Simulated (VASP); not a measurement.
# Te2Mo: how numerical settings change the zone-centre modes, part 2 of 3

How far do the zone-centre frequencies of Te2Mo depend on the numerical settings? The starting structure is a measured crystal structure from the Crystallography Open Database.

VASP 6.6.1.

The database entry behind the starting cell has ideal inner coordinates that were not refined, so it need not match the best structure at ambient conditions.

### 2. Reference modes (continued)

Level of this step: LDA; plane waves and PAW (Te, Mo_sv) (VASP).

OUTCAR, selected parts (step 2):

```text
ion  position               nearest neighbor table
   1  0.667  0.333  0.381-   6 2.69   6 2.69   6 2.69   3 3.60
   2  0.333  0.667  0.881-   5 2.69   5 2.69   5 2.69   4 3.60
   3  0.667  0.333  0.119-   6 2.69   6 2.69   6 2.69   1 3.60
   4  0.333  0.667  0.619-   5 2.69   5 2.69   5 2.69   2 3.60
   5  0.667  0.333  0.750-   2 2.69   4 2.69   2 2.69   4 2.69   2 2.69   4 2.69
   6  0.333  0.667  0.250-   1 2.69   3 2.69   1 2.69   3 2.69   1 2.69   3 2.69

  LATTYP: Found a hexagonal cell.
 ALAT       =     3.4743468299
 C/A-ratio  =     3.9630045813

 Subroutine GETGRP returns: Found 24 space group operations
 (whereof 12 operations were pure point group operations)

The static configuration has the point symmetry D_3d.
 The point group associated with its full space group is D_6h.

 Found     20 irreducible k-points:

   k-points           NKPTS =     20   k-points in BZ     NKDIM =     20   number of bands    NBANDS=     32

   dimension x,y,z NGX =    24 NGY =   24 NGZ =   96
   dimension x,y,z NGXF=    48 NGYF=   48 NGZF=  192

   ENCUT  =  450.0 eV  33.07 Ry    5.75 a.u.   6.01  6.01 23.82*2*pi/ulx,y,z

   NELECT =      52.0000    total number of electrons

 k-points in reciprocal lattice and weights: Automatic mesh
   0.00000000  0.00000000  0.00000000       0.008
   0.12500000  0.00000000  0.00000000       0.047
   0.25000000  0.00000000  0.00000000       0.047
   0.37500000  0.00000000  0.00000000       0.047
   0.50000000  0.00000000  0.00000000       0.023
   0.12500000  0.12500000  0.00000000       0.047
   0.25000000  0.12500000  0.00000000       0.094
   0.37500000  0.12500000  0.00000000       0.094
   0.25000000  0.25000000  0.00000000       0.047
[...]
0.25000000  0.25000000  0.50000000       0.047
   0.37500000  0.25000000  0.50000000       0.047

 average (electrostatic) potential at core
       1 -86.4591       2 -86.4591       3 -86.4591       4 -86.4591       5 -72.9641
       6 -72.9641

  Total       -0.0032883     -0.0032883     -0.0003861     -0.0000000      0.0000000     -0.0000000
  in kB       -0.0366021     -0.0366021     -0.0042977     -0.0000000      0.0000000     -0.0000000
  external PRESSURE =      -0.0258340 kB  Pullay stress =       0.0000000 kB

  energy-cutoff  :      450.00
  volume of cell :      143.94
      direct lattice vectors                 reciprocal lattice vectors
     3.474346830  0.000000000  0.000000000     0.287823884  0.166175197  0.000000000
    -1.737173415  3.008872616  0.000000000     0.000000000  0.332350394  0.000000000
     0.000000000  0.000000000 13.768852404     0.000000000  0.000000000  0.072627694

 POSITION                                       TOTAL-FORCE (eV/Angst)
 -----------------------------------------------------------------------------------
      1.73717      1.00296      5.24142         0.000000      0.000000      0.001819
     -0.00000      2.00592     12.12585         0.000000     -0.000000      0.001819
      1.73717      1.00296      1.64301         0.000000      0.000000     -0.001819
     -0.00000      2.00592      8.52743         0.000000      0.000000     -0.001819
      1.73717      1.00296     10.32664         0.000000     -0.000000      0.000000
     -0.00000      2.00592      3.44221        -0.000000      0.000000      0.000000
 -----------------------------------------------------------------------------------
    total drift:                                0.000000     -0.000000      0.000000

 MACROSCOPIC STATIC DIELECTRIC TENSOR (including local field effects in DFT)
 ------------------------------------------------------
          20.376652     0.000000    -0.000000
           0.000000    20.376652     0.000000
           0.000000    -0.000000    12.373279
 ------------------------------------------------------

 PIEZOELECTRIC TENSOR (including local field effects)  for field in x, y, z        (C/m^2)
          XX          YY          ZZ          XY          YZ          ZX
  --------------------------------------------------------------------------------
  x     0.00000     0.00000     0.00000     0.00000     0.00000     0.00000
  y     0.00000     0.00000     0.00000     0.00000     0.00000     0.00000
  z     0.00000     0.00000     0.00000     0.00000     0.00000     0.00000

 BORN EFFECTIVE CHARGES (including local field effects) (in |e|, cummulative output)
 ---------------------------------------------------------------------------------
 ion    1
    1     1.64870     0.00000     0.00000
    2     0.00000     1.64870     0.00000
    3    -0.00000     0.00000     0.94471
 ion    2
    1     1.64870     0.00000     0.00000
    2     0.00000     1.64870    -0.00000
    3     0.00000    -0.00000     0.94471
 ion    3
    1     1.64870     0.00000     0.00000
    2     0.00000     1.64870    -0.00000
    3     0.00000    -0.00000     0.94471
 ion    4
    1     1.64870     0.00000     0.00000
    2     0.00000     1.64870     0.00000
    3    -0.00000     0.00000     0.94471
 ion    5
    1    -3.29740    -0.00000     0.00000
    2    -0.00000    -3.29740     0.00000
    3     0.00000    -0.00000    -1.88943
 ion    6
    1    -3.29740    -0.00000     0.00000
    2    -0.00000    -3.29740     0.00000
    3    -0.00000    -0.00000    -1.88943

 Eigenvectors and eigenvalues of the dynamical matrix
 ----------------------------------------------------

   1 f  =    8.888750 THz    55.849661 2PiTHz  296.496772 cm-1    36.760898 meV
             X         Y         Z           dx          dy          dz
      1.737173  1.002958  5.241420    -0.000000   -0.000000   -0.262155
     -0.000000  2.005915 12.125846    -0.000000   -0.000000    0.262155
      1.737173  1.002958  1.643007    -0.000000   -0.000000   -0.262155
     -0.000000  2.005915  8.527433    -0.000000   -0.000000    0.262155
      1.737173  1.002958 10.326639    -0.000000   -0.000000   -0.602121
     -0.000000  2.005915  3.442213     0.000000    0.000000    0.602121

   2 f  =    8.688188 THz    54.589496 2PiTHz  289.806759 cm-1    35.931443 meV
             X         Y         Z           dx          dy          dz
      1.737173  1.002958  5.241420    -0.000000    0.000000    0.261408
     -0.000000  2.005915 12.125846    -0.000000    0.000000    0.261408
      1.737173  1.002958  1.643007    -0.000000    0.000000    0.261408
     -0.000000  2.005915  8.527433    -0.000000    0.000000    0.261408
      1.737173  1.002958 10.326639    -0.000000    0.000000   -0.602770
     -0.000000  2.005915  3.442213     0.000000   -0.000000   -0.602770

   3 f  =    7.160393 THz    44.990075 2PiTHz  238.844997 cm-1    29.612992 meV
             X         Y         Z           dx          dy          dz
      1.737173  1.002958  5.241420     0.240140    0.097625   -0.000000
     -0.000000  2.005915 12.125846    -0.240140   -0.097625    0.000000
      1.737173  1.002958  1.643007     0.240140    0.097625    0.000000
     -0.000000  2.005915  8.527433    -0.240140   -0.097625    0.000000
      1.737173  1.002958 10.326639     0.560134    0.227714   -0.000000
     -0.000000  2.005915  3.442213    -0.560134   -0.227714    0.000000

   4 f  =    7.160393 THz    44.990075 2PiTHz  238.844997 cm-1    29.612992 meV
             X         Y         Z           dx          dy          dz
      1.737173  1.002958  5.241420    -0.097625    0.240140   -0.000000
     -0.000000  2.005915 12.125846     0.097625   -0.240140   -0.000000
      1.737173  1.002958  1.643007    -0.097625    0.240140    0.000000
     -0.000000  2.005915  8.527433     0.097625   -0.240140    0.000000
      1.737173  1.002958 10.326639    -0.227714    0.560134    0.000000
     -0.000000  2.005915  3.442213     0.227714   -0.560134    0.000000

   5 f  =    7.157395 THz    44.971239 2PiTHz  238.744996 cm-1    29.600594 meV
             X         Y         Z           dx          dy          dz
      1.737173  1.002958  5.241420    -0.242092   -0.098418   -0.000000
     -0.000000  2.005915 12.125846    -0.242092   -0.098418   -0.000000
      1.737173  1.002958  1.643007    -0.242092   -0.098418    0.000000
     -0.000000  2.005915  8.527433    -0.242092   -0.098418    0.000000
      1.737173  1.002958 10.326639     0.558452    0.227029    0.000000
     -0.000000  2.005915  3.442213     0.558452    0.227029    0.000000

   6 f  =    7.157395 THz    44.971239 2PiTHz  238.744996 cm-1    29.600594 meV
             X         Y         Z           dx          dy          dz
      1.737173  1.002958  5.241420    -0.098418    0.242092   -0.000000
     -0.000000  2.005915 12.125846    -0.098418    0.242092    0.000000
      1.737173  1.002958  1.643007    -0.098418    0.242092    0.000000
     -0.000000  2.005915  8.527433    -0.098418    0.242092   -0.000000
      1.737173  1.002958 10.326639     0.227029   -0.558452    0.000000
     -0.000000  2.005915  3.442213     0.227029   -0.558452    0.000000

   7 f  =    5.337322 THz    33.535381 2PiTHz  178.033888 cm-1    22.073379 meV
             X         Y         Z           dx          dy          dz
      1.737173  1.002958  5.241420    -0.000000    0.000000   -0.500000
     -0.000000  2.005915 12.125846     0.000000    0.000000   -0.500000
      1.737173  1.002958  1.643007     0.000000    0.000000    0.500000
     -0.000000  2.005915  8.527433     0.000000    0.000000    0.500000
      1.737173  1.002958 10.326639    -0.000000   -0.000000    0.000000
     -0.000000  2.005915  3.442213    -0.000000    0.000000   -0.000000

   8 f  =    5.231001 THz    32.867350 2PiTHz  174.487417 cm-1    21.633673 meV
             X         Y         Z           dx          dy          dz
      1.737173  1.002958  5.241420     0.000000   -0.000000   -0.500000
     -0.000000  2.005915 12.125846     0.000000   -0.000000    0.500000
      1.737173  1.002958  1.643007    -0.000000    0.000000    0.500000
     -0.000000  2.005915  8.527433     0.000000    0.000000   -0.500000
      1.737173  1.002958 10.326639    -0.000000    0.000000   -0.000000
     -0.000000  2.005915  3.442213     0.000000    0.000000   -0.000000

   9 f  =    3.634334 THz    22.835195 2PiTHz  121.228337 cm-1    15.030391 meV
             X         Y         Z           dx          dy          dz
      1.737173  1.002958  5.241420     0.463187    0.188303    0.000000
     -0.000000  2.005915 12.125846     0.463187    0.188303   -0.000000
      1.737173  1.002958  1.643007    -0.463187   -0.188303   -0.000000
     -0.000000  2.005915  8.527433    -0.463187   -0.188303    0.000000
      1.737173  1.002958 10.326639    -0.000000    0.000000    0.000000
     -0.000000  2.005915  3.442213     0.000000    0.000000    0.000000

  10 f  =    3.634334 THz    22.835195 2PiTHz  121.228337 cm-1    15.030391 meV
             X         Y         Z           dx          dy          dz
      1.737173  1.002958  5.241420    -0.188303    0.463187   -0.000000
     -0.000000  2.005915 12.125846    -0.188303    0.463187    0.000000
      1.737173  1.002958  1.643007     0.188303   -0.463187    0.000000
     -0.000000  2.005915  8.527433     0.188303   -0.463187   -0.000000
      1.737173  1.002958 10.326639    -0.000000   -0.000000   -0.000000
     -0.000000  2.005915  3.442213    -0.000000    0.000000   -0.000000

  11 f  =    3.559301 THz    22.363751 2PiTHz  118.725517 cm-1    14.720081 meV
             X         Y         Z           dx          dy          dz
      1.737173  1.002958  5.241420    -0.463186   -0.188304   -0.000000
     -0.000000  2.005915 12.125846     0.463186    0.188304    0.000000
      1.737173  1.002958  1.643007     0.463186    0.188304    0.000000
     -0.000000  2.005915  8.527433    -0.463186   -0.188304   -0.000000
      1.737173  1.002958 10.326639    -0.000000   -0.000000   -0.000000
     -0.000000  2.005915  3.442213    -0.000000   -0.000000   -0.000000

  12 f  =    3.559301 THz    22.363751 2PiTHz  118.725517 cm-1    14.720081 meV
             X         Y         Z           dx          dy          dz
      1.737173  1.002958  5.241420    -0.188304    0.463186   -0.000000
     -0.000000  2.005915 12.125846     0.188304   -0.463186    0.000000
      1.737173  1.002958  1.643007     0.188304   -0.463186    0.000000
     -0.000000  2.005915  8.527433    -0.188304    0.463186   -0.000000
      1.737173  1.002958 10.326639    -0.000000   -0.000000    0.000000
     -0.000000  2.005915  3.442213    -0.000000    0.000000   -0.000000

  13 f  =    1.152676 THz     7.242475 2PiTHz   38.449122 cm-1     4.767081 meV
             X         Y         Z           dx          dy          dz
      1.737173  1.002958  5.241420    -0.000000   -0.000000    0.425764
     -0.000000  2.005915 12.125846     0.000000    0.000000   -0.425764
      1.737173  1.002958  1.643007    -0.000000   -0.000000    0.425764
     -0.000000  2.005915  8.527433     0.000000    0.000000   -0.425764
      1.737173  1.002958 10.326639     0.000000    0.000000   -0.370743
     -0.000000  2.005915  3.442213    -0.000000   -0.000000    0.370743
    [... 43 further lines ...]
      1.737173  1.002958 10.326639    -0.000000    0.000000    0.369687
     -0.000000  2.005915  3.442213    -0.000000    0.000000    0.369687

 MACROSCOPIC STATIC DIELECTRIC TENSOR IONIC CONTRIBUTION
 ------------------------------------------------------
           1.870521     0.000000     0.000000
           0.000000     1.870521    -0.000000
           0.000000    -0.000000     0.416783
 ------------------------------------------------------

 ELASTIC MODULI CONTR FROM IONIC RELAXATION (kBar)
 Direction    XX          YY          ZZ          XY          YZ          ZX
 --------------------------------------------------------------------------------
 XX        -332.3931   -184.4599   -669.8634     -0.0000      0.0000     -0.0000
 YY        -184.4599   -332.3931   -669.8634     -0.0000     -0.0000      0.0000
 ZZ        -669.8634   -669.8634  -1736.3425     -0.0000      0.0000     -0.0000
 XY          -0.0000     -0.0000     -0.0000    -73.9666     -0.0000      0.0000
 YZ          -0.0000      0.0000      0.0000     -0.0000   -866.9242     -0.0000
 ZX          -0.0000      0.0000     -0.0000     -0.0000     -0.0000   -612.0733
 --------------------------------------------------------------------------------

 PIEZOELECTRIC TENSOR IONIC CONTR  for field in x, y, z        (C/m^2)
          XX          YY          ZZ          XY          YZ          ZX
  --------------------------------------------------------------------------------
  x     0.00000     0.00000     0.00000    -0.00000    -0.00000     0.00000
  y     0.00000    -0.00000    -0.00000    -0.00000     0.00000    -0.00000
  z     0.00000    -0.00000    -0.00000    -0.00000     0.00000    -0.00000
```

Energies printed during the response cycles are not total energies of the cell.

Reference: the zone-centre modes are B1g (2) 296.5, A2u 289.8, A1g 178.0, B2u 174.5, E1g 121.2, E2u 118.7, B1g (1) 38.4, E2g 29.0 cm⁻¹ (levels within 1 cm⁻¹ of another are left out).

### 3. Modes with a 4×4×1 mesh

Against step 2 the input has a 4×4×1 mesh (also changed: KPAR).

The input, INCAR:

```
SYSTEM = Te2Mo
PREC = Accurate
ENCUT = 450
EDIFF = 1E-08
NELM = 100
ISMEAR = 0
SIGMA = 0.03
LREAL = .FALSE.
ALGO = Normal
GGA = CA
NBANDS = 32
LORBIT = 11
LWAVE = .FALSE.
LCHARG = .FALSE.
KPAR = 2
IBRION = 8
LEPSILON = .TRUE.
ISIF = 2
```

The input, POSCAR:

```
Te2Mo
1.0
    3.4743468299      0.0000000000      0.0000000000
   -1.7371734149      3.0088726162      0.0000000000
    0.0000000000      0.0000000000     13.7688524040
Te Mo
4 2
Direct
    0.6666666667      0.3333333333      0.3806722167
    0.3333333333      0.6666666667      0.8806722167
    0.6666666667      0.3333333333      0.1193277833
    0.3333333333      0.6666666667      0.6193277833
    0.6666666667      0.3333333333      0.7500000000
    0.3333333333      0.6666666667      0.2500000000
```

The input, KPOINTS:

```
Automatic mesh
0
Gamma
4 4 1
0 0 0
```

The projector-augmented-wave data sets are Te and Mo_sv (LDA family, release 64).

Launch:

```console
> mpirun -np 4 vasp_std
```

Log:

```text
[banner, memory and clock lines left out]
running    4 mpi-ranks, on    1 nodes
[...]
LDA part: xc-table for (Slater(with rela. corr.)+CA(PZ))
 , standard interpolation
 POSCAR, INCAR and KPOINTS ok, starting setup
[...]
entering main loop
       N       E                     dE             d eps       ncg     rms          rms(c)
DAV:   1     0.394084812432E+03    0.39408E+03   -0.25283E+04   304   0.131E+03
DAV:   2    -0.180891391025E+02   -0.41217E+03   -0.40142E+03   320   0.340E+02
DAV:   3    -0.420594721288E+02   -0.23970E+02   -0.23121E+02   320   0.690E+01
DAV:   4    -0.426577459844E+02   -0.59827E+00   -0.59443E+00   288   0.115E+01
[...]
DAV:  16    -0.413194431168E+02    0.50761E-06   -0.90865E-07   320   0.534E-03    0.104E-02
DAV:  17    -0.413194430086E+02    0.10822E-06   -0.38019E-07   336   0.286E-03    0.189E-03
DAV:  18    -0.413194430009E+02    0.77180E-08   -0.25262E-08   224   0.809E-04
   1 F= -.41319443E+02 E0= -.41319443E+02  d E =-.792598E-20
[...]
RMM:  18    -0.687195033651E+00   -0.16723E-08   -0.87130E-08  1128   0.141E-05    0.249E-05
 first order change of Fermi-energy  -0.72011E-04
 force on displaced ion       5 direction 1 : -14.759   0.007   0.000
 Born effective charge ion    5 direction 1 :  -2.983   0.000   0.000
 Linear response progress:
  Degree of freedom:   4/  4
       N       E                     dE             d eps       ncg     rms          rms(c)
RMM:   1    -0.991421069525E+00   -0.99142E+00    0.73408E-01   300   0.223E+01
RMM:   2    -0.818908211973E+00    0.17251E+00   -0.28958E-01   367   0.277E+00    0.153E-01
RMM:   3    -0.824546400572E+00   -0.56382E-02   -0.20791E-02   418   0.643E-01    0.786E-02
RMM:   4    -0.823926483364E+00    0.61992E-03   -0.36378E-04   460   0.110E-01    0.410E-02
[...]
RMM:  12    -0.823661097577E+00   -0.46299E-07    0.56292E-08   495   0.416E-05    0.142E-05
RMM:  13    -0.823661066110E+00    0.31467E-07   -0.14314E-08   496   0.228E-05    0.582E-06
RMM:  14    -0.823661063301E+00    0.28097E-08   -0.20460E-08   520   0.131E-05    0.272E-06
 first order change of Fermi-energy   0.86758E-06
 force on displaced ion       5 direction 3 :   0.000   0.000 -21.955
 Born effective charge ion    5 direction 3 :  -0.000   0.000  -1.604
 Born effective charges drift removed
 Linear response finished
```

The job ended after 64 s (4 MPI ranks of AMD EPYC 9R45, shared host; peak memory 0.84 GiB; 4.2 min of CPU time).

OUTCAR, selected parts (step 3):

```text
  Total       -0.2263195     -0.2263195      0.3643389     -0.0000000      0.0000000      0.0000000
  in kB       -2.5191724     -2.5191724      4.0554718     -0.0000000      0.0000000      0.0000000
  external PRESSURE =      -0.3276244 kB  Pullay stress =       0.0000000 kB

 POSITION                                       TOTAL-FORCE (eV/Angst)
 -----------------------------------------------------------------------------------
      1.73717      1.00296      5.24142        -0.000000     -0.000000     -0.046891
     -0.00000      2.00592     12.12585        -0.000000     -0.000000     -0.046891
      1.73717      1.00296      1.64301        -0.000000      0.000000      0.046891
     -0.00000      2.00592      8.52743        -0.000000     -0.000000      0.046891
      1.73717      1.00296     10.32664        -0.000000     -0.000000      0.000000
     -0.00000      2.00592      3.44221         0.000000     -0.000000      0.000000
 -----------------------------------------------------------------------------------
    total drift:                                0.000000     -0.000000      0.000000

 MACROSCOPIC STATIC DIELECTRIC TENSOR (including local field effects in DFT)
 ------------------------------------------------------
          17.202269     0.000000     0.000000
           0.000000    17.202269     0.000000
           0.000000     0.000000    15.153144
 ------------------------------------------------------

 MACROSCOPIC STATIC DIELECTRIC TENSOR IONIC CONTRIBUTION
 ------------------------------------------------------
           1.746598     0.000000    -0.000000
           0.000000     1.746598    -0.000000
          -0.000000    -0.000000     0.198427
 ------------------------------------------------------

[... 1 part as in an earlier step ...]

[... 1 further part left out ...]
```

With a 4×4×1 mesh the compared modes are at the top B1g (2) 294.9, A2u 289.0 cm⁻¹, at the bottom B1g (1) 38.9, E2g 27.3 cm⁻¹, with 4 more of the listed ones between; the largest shift among the levels compared is +3.6 cm⁻¹, in A1g, from the reference.

### Going back: too coarse a k mesh for the dielectric tensor

The dielectric tensor of the phonon run in step 3 comes from a 4×4×1 mesh. It converges far more slowly with the k mesh than the energy does, because the transitions with the least energy weigh most and often lie in a small part of the zone. VASP doesn't warn of that, so only denser meshes can show it.

The rerun has a denser mesh (without the modes, to save time). It turns LASPH on too, which matters little in the LDA. Changes to INCAR:

```diff
-IBRION = 8
+LASPH = .TRUE.
```

KPOINTS:

```
Automatic mesh
0
Gamma
16 16 4
0 0 0
```

Before and after:

| run | k mesh | ε∞ xx | ε∞ zz | wall time |
| --- | --- | --- | --- | --- |
| first run | 4×4×1 | 17.202 | 15.153 | 64 s |
| the same again | 4×4×1 | 17.202 | 15.153 | 45 s |
| test | 6×6×2 | 20.550 | 12.586 | 68 s |
| test | 8×8×2 | 20.377 | 12.373 | 96 s |
| test | 12×12×3 | 20.189 | 12.083 | 2.9 min |
| rerun | 16×16×4 | 20.187 | 12.053 | 7.3 min |

The last two rows agree within 0.030 in ε∞, so these results are converged in this setting to about that. The first run was on 4 MPI ranks of AMD EPYC 9R45 (Zen 5), shared host. The new runs used another build of VASP 6.6.1, on 16 MPI ranks of AMD EPYC (Zen 3) in a virtual machine, shared host.

The same test was made on these other runs of the study:

| run | quantity | first | rerun | wall time, on various hosts |
| --- | --- | --- | --- | --- |
| LDA phonon run, 8×8×2 mesh, rerun on 16×16×4, with LASPH turned on too | ε∞ zz | 12.373 | 12.053 | 5.9 min (4 ranks) → 7.1 min (16 ranks) |
|  | Born charge zz of the first Mo (e) | -1.889 | -1.927 |  |

ε∞ xx goes from 17.202 to 20.187 (+17.3 %) and ε∞ zz goes from 15.153 to 12.053 (-20.5 %). The new values replace the first ones. Whatever else rests on the first run is still printed as it gave it, and may be off too.

(Part 2 of 3 ends here.)

[Lines on the potential files, build, host, timing and source positions are cut from VASP's logs without a mark.]

[Logs are printed without paths, hosts, clocks, repeated set-up lines and the standing remarks that a program may print on its own settings, such as how far it seeks lower states.]

[Hosts, paths, dates, database ids (printed as entryN), source tags and the programs' standing remarks are cut or masked in the printed files.]
